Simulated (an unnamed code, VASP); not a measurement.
# AgAu (Au-Ag-Ag-Au stack, (111) layers) in two plane-wave programs, part 2 of 3

Aim: how closely do two programs agree when they are given the same cell, functional and k mesh? The cell is taken from a series of runs on this material, whose earlier steps may have relaxed, scaled, displaced or heated it; both programs get it as it stands.

VASP 6.6.1 and the unnamed code.

So far: The structure; VASP: zone-centre phonons, PBEsol.

## 2. VASP: zone-centre phonons, PBEsol (continued)

Level of this step: PBEsol; plane waves and PAW (Au, Ag) (VASP).

Parts of OUTCAR (step 2):

```text
ion  position               nearest neighbor table
   1  0.000  0.000  0.143-   3 2.92   3 2.92   3 2.92
   2  0.000  0.000  0.333-   4 2.92   4 2.92   4 2.92
   3  0.333  0.667  0.207-   4 2.86   4 2.86   4 2.86   1 2.92   1 2.92   1 2.92
   4  0.667  0.333  0.269-   3 2.86   3 2.86   3 2.86   2 2.92   2 2.92   2 2.92

  LATTYP: Found a hexagonal cell.
 ALAT       =     2.8016228175
 C/A-ratio  =    13.5522086800

 Subroutine GETGRP returns: Found 12 space group operations
 (whereof  6 operations were pure point group operations)

The static configuration has the point symmetry C_3v.
 The point group associated with its full space group is D_3d.

 Found      7 irreducible k-points:

   k-points           NKPTS =      7   k-points in BZ     NKDIM =      7   number of bands    NBANDS=     28

   dimension x,y,z NGX =    20 NGY =   20 NGZ =  280
   dimension x,y,z NGXF=    40 NGYF=   40 NGZF=  560

   ENCUT  =  500.0 eV  36.75 Ry    6.06 a.u.   5.11  5.11 69.22*2*pi/ulx,y,z

   NELECT =      44.0000    total number of electrons

 k-points in reciprocal lattice and weights: Automatic mesh
   0.00000000  0.00000000  0.00000000       0.028
   0.16666667  0.00000000  0.00000000       0.167
   0.33333333  0.00000000  0.00000000       0.167
   0.50000000 -0.00000000  0.00000000       0.083
   0.16666667  0.16666667  0.00000000       0.167
   0.33333333  0.16666667  0.00000000       0.333
   0.33333333  0.33333333  0.00000000       0.056

 dipolmoment           0.000000      0.000000      0.000002 electrons x Angstroem

 average (electrostatic) potential at core
       1 -74.9928       2 -74.9927       3 -80.7144       4 -80.7144

  Total       -0.9409592     -0.9409592      0.8947692     -0.0000000      0.0000000      0.0000000
  in kB       -5.8413292     -5.8413292      5.5545888     -0.0000000      0.0000000      0.0000000
  external PRESSURE =      -2.0426899 kB  Pullay stress =       0.0000000 kB

  energy-cutoff  :      500.00
  volume of cell :      258.09
      direct lattice vectors                 reciprocal lattice vectors
     2.801622818 -0.000002796  0.000000000     0.356936191  0.206076731  0.000000000
    -1.400808987  2.426277930  0.000000000     0.000000411  0.412154174  0.000000000
     0.000000000  0.000000000 37.968177065     0.000000000  0.000000000  0.026337846

 POSITION                                       TOTAL-FORCE (eV/Angst)
 -----------------------------------------------------------------------------------
      0.00000      0.00000      5.43474        -0.000000     -0.000000     -0.170725
      0.00000      0.00000     12.64935         0.000000      0.000000      0.170725
      0.00000      1.61752      7.86455        -0.000000      0.000000      0.129452
      1.40081      0.80876     10.21954         0.000000      0.000000     -0.129452
 -----------------------------------------------------------------------------------
    total drift:                                0.000000      0.000000      0.000283

 Eigenvectors and eigenvalues of the dynamical matrix
 ----------------------------------------------------

   1 f  =    5.002000 THz    31.428490 2PiTHz  166.848744 cm-1    20.686598 meV
             X         Y         Z           dx          dy          dz
      0.000000  0.000000  5.434740    -0.000000    0.000000    0.179047
      0.000000  0.000000 12.649350    -0.000000    0.000000   -0.179047
      0.000002  1.617518  7.864549    -0.000000   -0.000000   -0.684063
      1.400812  0.808757 10.219541    -0.000000    0.000000    0.684063

   2 f  =    4.150718 THz    26.079727 2PiTHz  138.453033 cm-1    17.165981 meV
             X         Y         Z           dx          dy          dz
      0.000000  0.000000  5.434740    -0.000000   -0.000000   -0.700137
      0.000000  0.000000 12.649350     0.000000    0.000000   -0.700137
      0.000002  1.617518  7.864549     0.000000    0.000000    0.099035
      1.400812  0.808757 10.219541     0.000000   -0.000000    0.099035

   3 f  =    1.959680 THz    12.313031 2PiTHz   65.367880 cm-1     8.104581 meV
             X         Y         Z           dx          dy          dz
      0.000000  0.000000  5.434740    -0.146945   -0.026114    0.000000
      0.000000  0.000000 12.649350     0.146945    0.026114   -0.000000
      0.000002  1.617518  7.864549     0.680514    0.120936    0.000000
      1.400812  0.808757 10.219541    -0.680514   -0.120936   -0.000000

   4 f  =    1.959680 THz    12.313031 2PiTHz   65.367880 cm-1     8.104581 meV
             X         Y         Z           dx          dy          dz
      0.000000  0.000000  5.434740    -0.026114    0.146945   -0.000000
      0.000000  0.000000 12.649350     0.026114   -0.146945    0.000000
      0.000002  1.617518  7.864549     0.120936   -0.680514   -0.000000
      1.400812  0.808757 10.219541    -0.120936    0.680514    0.000000

   5 f  =    1.415531 THz     8.894042 2PiTHz   47.217025 cm-1     5.854162 meV
             X         Y         Z           dx          dy          dz
      0.000000  0.000000  5.434740     0.000000    0.000000    0.684063
      0.000000  0.000000 12.649350     0.000000    0.000000   -0.684063
      0.000002  1.617518  7.864549    -0.000000   -0.000000    0.179047
      1.400812  0.808757 10.219541    -0.000000   -0.000000   -0.179047

   6 f  =    1.220017 THz     7.665590 2PiTHz   40.695371 cm-1     5.045581 meV
             X         Y         Z           dx          dy          dz
      0.000000  0.000000  5.434740    -0.404092   -0.071816    0.000000
      0.000000  0.000000 12.649350    -0.404092   -0.071816   -0.000000
      0.000002  1.617518  7.864549     0.566922    0.100755    0.000000
      1.400812  0.808757 10.219541     0.566922    0.100755   -0.000000

   7 f  =    1.220017 THz     7.665590 2PiTHz   40.695371 cm-1     5.045581 meV
             X         Y         Z           dx          dy          dz
      0.000000  0.000000  5.434740    -0.071816    0.404092   -0.000000
      0.000000  0.000000 12.649350    -0.071816    0.404092    0.000000
      0.000002  1.617518  7.864549     0.100755   -0.566922   -0.000000
      1.400812  0.808757 10.219541     0.100755   -0.566922    0.000000

   8 f  =    0.430039 THz     2.702013 2PiTHz   14.344548 cm-1     1.778496 meV
             X         Y         Z           dx          dy          dz
      0.000000  0.000000  5.434740    -0.680510   -0.120960    0.000000
      0.000000  0.000000 12.649350     0.680510    0.120960   -0.000000
      0.000002  1.617518  7.864549    -0.146944   -0.026119    0.000000
      1.400812  0.808757 10.219541     0.146944    0.026119   -0.000000

   9 f  =    0.430039 THz     2.702013 2PiTHz   14.344548 cm-1     1.778496 meV
             X         Y         Z           dx          dy          dz
      0.000000  0.000000  5.434740    -0.120960    0.680510   -0.000000
      0.000000  0.000000 12.649350     0.120960   -0.680510    0.000000
      0.000002  1.617518  7.864549    -0.026119    0.146944   -0.000000
      1.400812  0.808757 10.219541     0.026119   -0.146944    0.000000

  10 f/i=    0.021765 THz     0.136753 2PiTHz    0.725999 cm-1     0.090012 meV
             X         Y         Z           dx          dy          dz
      0.000000  0.000000  5.434740    -0.111082    0.564989    0.000000
      0.000000  0.000000 12.649350    -0.111082    0.564989   -0.000000
      0.000002  1.617518  7.864549    -0.079177    0.402714    0.000000
      1.400812  0.808757 10.219541    -0.079177    0.402714   -0.000000

  11 f/i=    0.021765 THz     0.136753 2PiTHz    0.725999 cm-1     0.090012 meV
             X         Y         Z           dx          dy          dz
      0.000000  0.000000  5.434740    -0.564989   -0.111082   -0.000000
      0.000000  0.000000 12.649350    -0.564989   -0.111082    0.000000
      0.000002  1.617518  7.864549    -0.402714   -0.079177   -0.000000
      1.400812  0.808757 10.219541    -0.402714   -0.079177    0.000000

  12 f/i=    4.215875 THz    26.489124 2PiTHz  140.626455 cm-1    17.435450 meV
             X         Y         Z           dx          dy          dz
      0.000000  0.000000  5.434740    -0.000000    0.000000    0.099035
      0.000000  0.000000 12.649350    -0.000000    0.000000    0.099035
      0.000002  1.617518  7.864549     0.000000    0.000000    0.700137
      1.400812  0.808757 10.219541     0.000000    0.000000    0.700137

 ELASTIC MODULI CONTR FROM IONIC RELAXATION (kBar)
 Direction    XX          YY          ZZ          XY          YZ          ZX
 --------------------------------------------------------------------------------
 XX         -47.5238    -30.6698    -29.4803     -0.0000     -8.6140      0.0000
 YY         -30.6698    -47.5238    -29.4803     -0.0000      8.6140     -0.0000
 ZZ         -29.4803    -29.4803    -26.1700     -0.0000     -0.0000      0.0000
 XY          -0.0000     -0.0000     -0.0000     -8.4270      0.0000      5.1729
 YZ          -8.6140      8.6140     -0.0000      0.0000    -13.7912      0.0000
 ZX           0.0000     -0.0000      0.0000      5.1729      0.0000     -4.1201
 --------------------------------------------------------------------------------

 vacuum level on the upper side and lower side of the slab         3.754         3.754
```

Energies printed during the response cycles are not total energies of the cell. The PAW data sets were made with PBE, which is usual practice but a small mismatch for other functionals.

## Correction: the dipole correction in a response run

The input of VASP's phonon run of AgAu at PBEsol combines linear response (IBRION = 8) with the dipole correction (LDIPOL). VASP doesn't warn of that, but in this version the combination can spoil the modes that move atoms along the normal. The modes show it: a free slab can be moved in any direction at no cost, so three of them must be zero, yet only two lie within 10 cm⁻¹ of zero.

The rerun leaves the dipole correction out. Changes to INCAR:

```diff
-LDIPOL = .TRUE.
-IDIPOL = 3
-DIPOL = 0.5 0.5 0.238
-LVHAR = .TRUE.
```

Before and after:

| run | LDIPOL |
| --- | --- |
| first run | on |
| rerun | off |
| finite displacements | on |

The modes in cm⁻¹, with imaginary ones negative and each column sorted, so that a row need not be the same vibration throughout:

| no. | first run | rerun | finite displacements |
| --- | --- | --- | --- |
| 1 | -140.6 | -0.7 | -0.4 |
| 2 | -0.7 | -0.7 | -0.4 |
| 3 | -0.7 | -0.1 | -0.1 |
| 4 | 14.3 | 14.4 | 14.4 |
| 5 | 14.3 | 14.4 | 14.4 |
| 6 | 40.7 | 40.7 | 40.4 |
| 7 | 40.7 | 40.7 | 40.4 |
| 8 | 47.2 | 47.6 | 47.6 |
| 9 | 65.4 | 65.4 | 64.9 |
| 10 | 65.4 | 65.4 | 64.9 |
| 11 | 138.5 | 106.3 | 106.2 |
| 12 | 166.8 | 166.8 | 166.8 |

Finite displacements (IBRION = 6) are an independent check, and do work with the dipole correction. Row by row, the rerun and that check differ by at most 0.5 cm⁻¹. The first run was on 2 MPI ranks of Intel Xeon Platinum 8375C at 2.90GHz (Ice Lake), shared host. The new runs used another build of VASP 6.6.1, on 4 MPI ranks of AMD EPYC (Zen 3) in a virtual machine, shared host.

Row by row, the first run and the rerun differ most at no. 1 (-140.6 against -0.7 cm⁻¹) and no. 11 (138.5 against 106.3 cm⁻¹). The new values replace the first ones. Whatever else rests on the first run is still printed as it gave it, and may be off too.

(Part 2 of 3 ends here.)

[Lines on the potential files, build, host, timing and source positions are cut from VASP's logs without a mark.]

[Logs are printed without paths, hosts, clocks, repeated set-up lines and the standing remarks that a program may print on its own settings, such as how far it seeks lower states.]

[Hosts, paths, dates, database ids (printed as entryN), source tags and the programs' standing remarks are cut or masked in the printed files.]

[VASP runs that did not converge can be left out without a line of their own.]
